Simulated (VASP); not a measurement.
# WSe3 (Pm-3m) in VASP: vibrations by perturbation theory with PBEsol

Aim: the vibrations by perturbation theory of WSe3 with PBEsol.

Program: VASP 6.6.1. These are calculated values, not measurements. Logs are shortened: lines on timing, memory, paths and dates and some standing lists are left out, and cuts for length are marked.

### 1 The cell of the first run

It takes space group Pm-3m (No. 221, cubic). The conventional cell has a = 4.891 Å, b = 4.891 Å, c = 4.891 Å, α = 90.00°, β = 90.00°, γ = 90.00°. Within 3.2 Å of W (site symmetry m-3m) lie 6 Se at 2.45 Å. Se (site symmetry 4/mmm) has 2 W at 2.45 Å within 3.2 Å.

### 2 Vibrations by perturbation theory, PBEsol

INCAR

```
SYSTEM = WSe3
PREC = Accurate
ENCUT = 520
EDIFF = 1E-8
ISMEAR = -1
SIGMA = 0.15
LREAL = .False.
LASPH = .True.
NELM = 80
ALGO = Fast
ISIF = 2
LWAVE = .False.
LCHARG = .False.
GGA = PS
IBRION = 8
NSW = 1
```

KPOINTS

```
regular mesh
0
Gamma
  10 10 10
  0 0 0
```

POSCAR

```
WSe3
1.0
    4.8914385613      0.0000000000      0.0000000000
    0.0000000000      4.8914385613      0.0000000000
    0.0000000000      0.0000000000      4.8914385613
W Se
1 3
Direct
    0.0000000000      0.0000000000      0.0000000000
    0.0000000000      0.0000000000      0.5000000000
    0.0000000000      0.5000000000      0.0000000000
    0.5000000000      0.0000000000      0.0000000000
```

Potentials or basis: VASP PAW PBE potentials, release 64 (W_sv, Se).

On the command line:

```bash
$ cat potpaw_PBE.64/W_sv/POTCAR potpaw_PBE.64/Se/POTCAR > POTCAR
$ mpirun -np 1 vasp_std > vasp.out
```

OUTCAR:

```text
SYSTEM = WSe3
   PREC = Accurate
   ENCUT = 520
   EDIFF = 1E-8
   ISMEAR = -1
   LREAL = .False.
   LASPH = .True.
   NELM = 80
   ISIF = 2
   GGA = PS
   IBRION = 8
   NSW = 1

 ion  position               nearest neighbor table
   1  0.000  0.000  0.000-   2 2.45   3 2.45   4 2.45   2 2.45   3 2.45   4 2.45
   2  0.000  0.000  0.500-   1 2.45   1 2.45
   3  0.000  0.500  0.000-   1 2.45   1 2.45
   4  0.500  0.000  0.000-   1 2.45   1 2.45

  LATTYP: Found a simple cubic cell.
 ALAT       =     4.8914385613

  Lattice vectors:

 A1 = (   4.8914385613,   0.0000000000,   0.0000000000)
 A2 = (   0.0000000000,   4.8914385613,   0.0000000000)
 A3 = (   0.0000000000,   0.0000000000,   4.8914385613)

Analysis of symmetry for initial positions (statically):
=====================================================================
 Subroutine PRICEL returns:
 Original cell was already a primitive cell.

 Routine SETGRP: Setting up the symmetry group for a
 simple cubic supercell.

 Subroutine GETGRP returns: Found 48 space group operations
 (whereof 48 operations were pure point group operations)
 out of a pool of 48 trial point group operations.

The static configuration has the point symmetry O_h .

Analysis of symmetry for dynamics (positions and initial velocities):
=====================================================================
 Subroutine PRICEL returns:
 Original cell was already a primitive cell.

 Routine SETGRP: Setting up the symmetry group for a
 simple cubic supercell.

 Subroutine GETGRP returns: Found 48 space group operations
 (whereof 48 operations were pure point group operations)
 out of a pool of 48 trial point group operations.

The dynamic configuration has the point symmetry O_h .

 Subroutine INISYM returns: Found 48 space group operations
 (whereof 48 operations are pure point group operations),
 and found     1 'primitive' translations

----------------------------------------------------------------------------------------

                                     Primitive cell

  volume of cell :     117.0334

  direct lattice vectors                    reciprocal lattice vectors
     4.891438561  0.000000000  0.000000000     0.204438835  0.000000000  0.000000000
     0.000000000  4.891438561  0.000000000     0.000000000  0.204438835  0.000000000
     0.000000000  0.000000000  4.891438561     0.000000000  0.000000000  0.204438835

  length of vectors
     4.891438561  4.891438561  4.891438561     0.204438835  0.204438835  0.204438835

  position of ions in fractional coordinates (direct lattice)
     0.000000000  0.000000000  0.000000000
     0.000000000  0.000000000  0.500000000
     0.000000000  0.500000000  0.000000000
     0.500000000  0.000000000  0.000000000

  ion indices of the primitive-cell ions
   primitive index   ion index
                 1           1
                 2           2
                 3           3
                 4           4

----------------------------------------------------------------------------------------

 KPOINTS: regular mesh

[... 116 lines left out ...]

 E-fermi :   2.4422     XC(G=0):  -8.6346

 val. band max:        2.4359942962   @ k =   0.5000   0.3000   0.3000
 cond. band min:       2.5389868025   @ k =   0.2000   0.2000   0.1000
 fundamental gap:      0.1029925063
 Fermi energy:         2.4421899921

 k-point     1 :       0.0000    0.0000    0.0000
  band No.  band energies     occupation
      1     -72.7281      2.00000
      2     -36.9474      2.00000
      3     -36.9474      2.00000
      4     -36.9474      2.00000
      5     -11.8898      2.00000
      6     -10.3539      2.00000
[... 541 lines left out ...]
     19       3.2497      0.00914
     20       4.0391      0.00005

 [... further k-points ...]

------------------------ aborting loop because EDIFF is reached ----------------------------------------

  FORCE on cell =-STRESS in cart. coord.  units (eV):
  Direction    XX          YY          ZZ          XY          YZ          ZX
  --------------------------------------------------------------------------------------
  -------------------------------------------------------------------------------------
  Total        0.1330002      0.1330002      0.1330002      0.0000000      0.0000000      0.0000000
  in kB        1.8207619      1.8207619      1.8207619      0.0000000      0.0000000      0.0000000
  external PRESSURE =       1.8207619 kB  Pullay stress =       0.0000000 kB

 VOLUME and BASIS-vectors are now :
 -----------------------------------------------------------------------------
  energy-cutoff  :      520.00
  volume of cell :      117.03
      direct lattice vectors                 reciprocal lattice vectors
     4.891438561  0.000000000  0.000000000     0.204438835  0.000000000  0.000000000
     0.000000000  4.891438561  0.000000000     0.000000000  0.204438835  0.000000000
     0.000000000  0.000000000  4.891438561     0.000000000  0.000000000  0.204438835

 POSITION                                       TOTAL-FORCE (eV/Angst)
 -----------------------------------------------------------------------------------
      0.00000      0.00000      0.00000         0.000000      0.000000      0.000000
      0.00000      0.00000      2.44572         0.000000      0.000000      0.000000
      0.00000      2.44572      0.00000         0.000000      0.000000      0.000000
      2.44572      0.00000      0.00000         0.000000      0.000000      0.000000
 -----------------------------------------------------------------------------------
    total drift:                                0.000000     -0.000000     -0.000000

  FREE ENERGIE OF THE ION-ELECTRON SYSTEM (eV)
  ---------------------------------------------------
  free  energy   TOTEN  =       -24.4572592323 eV

  energy  without entropy=      -24.2518112425  energy(sigma->0) =      -24.35453524

[... ionic steps 2 to 3 ...]

--------------------------------------- Ionic step        4  -------------------------------------------

------------------------ aborting loop because EDIFF is reached ----------------------------------------
[... 7 lines left out ...]
[... ionic steps 8 to 8 ...]

--------------------------------------- Ionic step        9  -------------------------------------------

 Free energy of the ion-electron system (eV)
  ---------------------------------------------------
  ---------------------------------------------------
  free energy    TOTEN  =        -0.09305876 eV

  energy without entropy =       -0.09305864

------------------------ aborting loop because EDIFF is reached ----------------------------------------

 INTERNAL STRAIN TENSOR  FOR ION    2  DIRECTION 3   (eV/Angst):
 -----------------------------------------------------------------------------
    -0.02853  0.00000  0.00000
     0.00000 -0.02853 -0.00000
     0.00000 -0.00000  0.02643

 INTERNAL STRAIN TENSOR FOR ION    4 for displacements in x,y,z  (eV/Angst):
          X           Y           Z          XY          YZ          ZX
  --------------------------------------------------------------------------------
  x     0.00000     0.00000     0.00000     0.00000     0.00000     0.00000
  y     0.00000     0.00000     0.00000     0.00000     0.00000     0.00000
  z     0.00000     0.00000     0.00000     0.00000     0.00000     0.00000

 SECOND DERIVATIVES (NOT SYMMETRIZED)
 ------------------------------------
               1X          1Y          1Z          2X          2Y          2Z          3X          3Y          3Z          4X          4Y          4Z
  1X    -3.593815   -0.000000    0.000000   -2.026276    0.000000   -0.000000   -2.026276   -0.000000    0.000000    7.646366    0.000000    0.000000
  1Y    -0.000000   -3.593815    0.000000   -0.000000   -2.026276   -0.000000    0.000000    7.646366    0.000000   -0.000000   -2.026276    0.000000
  1Z    -0.000000   -0.000000   -3.593815   -0.000000   -0.000000    7.646366    0.000000    0.000000   -2.026276    0.000000    0.000000   -2.026276
  2X    -2.028581    0.000000    0.000000   -0.867912    0.000000    0.000000   -0.353142    0.000000    0.000000    3.249636    0.000000    0.000000
  2Y     0.000000   -2.028581    0.000000    0.000000   -0.867912    0.000000    0.000000    3.249636    0.000000    0.000000   -0.353142    0.000000
  2Z     0.000000    0.000000    7.652426   -0.000000    0.000000  -14.150209    0.000000   -0.000000    3.248891   -0.000000    0.000000    3.248891
  3X    -2.028581    0.000000    0.000000   -0.353142    0.000000    0.000000   -0.867912    0.000000    0.000000    3.249636    0.000000    0.000000
  3Y    -0.000000    7.652426   -0.000000   -0.000000    3.248891    0.000000    0.000000  -14.150209   -0.000000    0.000000    3.248891    0.000000
  3Z     0.000000    0.000000   -2.028581    0.000000    0.000000    3.249636    0.000000    0.000000   -0.867912    0.000000    0.000000   -0.353142
  4X     7.652426   -0.000000   -0.000000    3.248891   -0.000000   -0.000000    3.248891    0.000000    0.000000  -14.150209    0.000000    0.000000
  4Y     0.000000   -2.028581    0.000000    0.000000   -0.353142    0.000000    0.000000    3.249636    0.000000    0.000000   -0.867912    0.000000
  4Z     0.000000    0.000000   -2.028581    0.000000    0.000000    3.249636    0.000000    0.000000   -0.353142    0.000000    0.000000   -0.867912

 Eigenvectors and eigenvalues of the dynamical matrix
 ----------------------------------------------------

   1 f  =    7.342626 THz    46.135077 2PiTHz  244.923625 cm-1    30.366646 meV
             X         Y         Z           dx          dy          dz
      0.000000  0.000000  0.000000     0.000000    0.000000   -0.319269
      0.000000  0.000000  2.445719     0.000000    0.000000    0.901316
      0.000000  2.445719  0.000000     0.000000   -0.000000   -0.206998
      2.445719  0.000000  0.000000    -0.000000    0.000000   -0.206998
[... 71 lines left out ...]
  12 f/i=    1.248592 THz     7.845136 2PiTHz   41.648553 cm-1     5.163760 meV
             X         Y         Z           dx          dy          dz
      0.000000  0.000000  0.000000    -0.053457    0.676232   -0.023133
      0.000000  0.000000  2.445719     0.040898   -0.517370   -0.000065
      0.000000  2.445719  0.000000     0.040898    0.001898    0.017699
      2.445719  0.000000  0.000000    -0.000150   -0.517370    0.017699

--------------------------------------------------------------------------------------------------------

 ELASTIC MODULI CONTR FROM IONIC RELAXATION (kBar)
 Direction    XX          YY          ZZ          XY          YZ          ZX
 --------------------------------------------------------------------------------
 XX           0.0000      0.0000      0.0000      0.0000      0.0000      0.0000
 YY           0.0000      0.0000      0.0000      0.0000      0.0000      0.0000
 ZZ           0.0000      0.0000      0.0000      0.0000      0.0000      0.0000
 XY           0.0000      0.0000      0.0000      0.0000      0.0000      0.0000
 YZ           0.0000      0.0000      0.0000      0.0000      0.0000      0.0000
 ZX           0.0000      0.0000      0.0000      0.0000      0.0000      0.0000
 --------------------------------------------------------------------------------
```

Run time: 38 min. Hardware: 1 thread of Oxide Virtual Turin-like, shared host; peak memory 1 GiB.

Results:

```yaml
Highest_phonon_frequency_at_Γ_LO-TO_splitting_left_out: 245 cm⁻¹
Most_unstable_mode: 42i cm⁻¹
```

Phonon frequencies in cm⁻¹ (negative: imaginary):
```
              q point                             frequencies
(0.000, 0.000, 0.000)  -42 -42 -42 0 0 0 42 42 42 245 245 245
```

Caveat: some modes are imaginary; the PAW data sets were made with another functional, which shifts forces and pressure a little; spin-orbit coupling is left out, which moves the levels of the heavy elements.

A second look at the settings:

The output of the VASP run above holds a warning:

```
Your highest band is occupied at some k-points! Unless you are
performing a calculation for an insulator or semiconductor, without
unoccupied bands, you have included TOO FEW BANDS!! Please increase
the parameter NBANDS in file INCAR to ensure that the highest band
is unoccupied at all k-points. It is always recommended to include
a few unoccupied bands to accelerate the convergence of
molecular-dynamics runs (even for insulators or semiconductors),
since the presence of unoccupied bands improves wavefunction
prediction and helps to suppress 'band-crossings'.
```

With 20 bands the highest one wasn't always empty. A run without an empty band can't tell whether further states should be occupied, and if they should, its results are off.

The run was repeated with this line in the INCAR, all else as before:

```
NBANDS = 28
```

The warning no longer appears.

|  | first run | second run |
| --- | --- | --- |
| lowest mode of the calculated cell (cm⁻¹) | -42 | -42 |
| highest mode of the calculated cell (cm⁻¹) | 245 | 245 |

A negative frequency stands for an imaginary one. Here the values hardly move, which could only be known by checking.

Both runs used VASP 6.6.1, the later one in a build with local bug fixes. The second took 17 min on one core of an Intel Xeon 6975P-C, on a shared host.
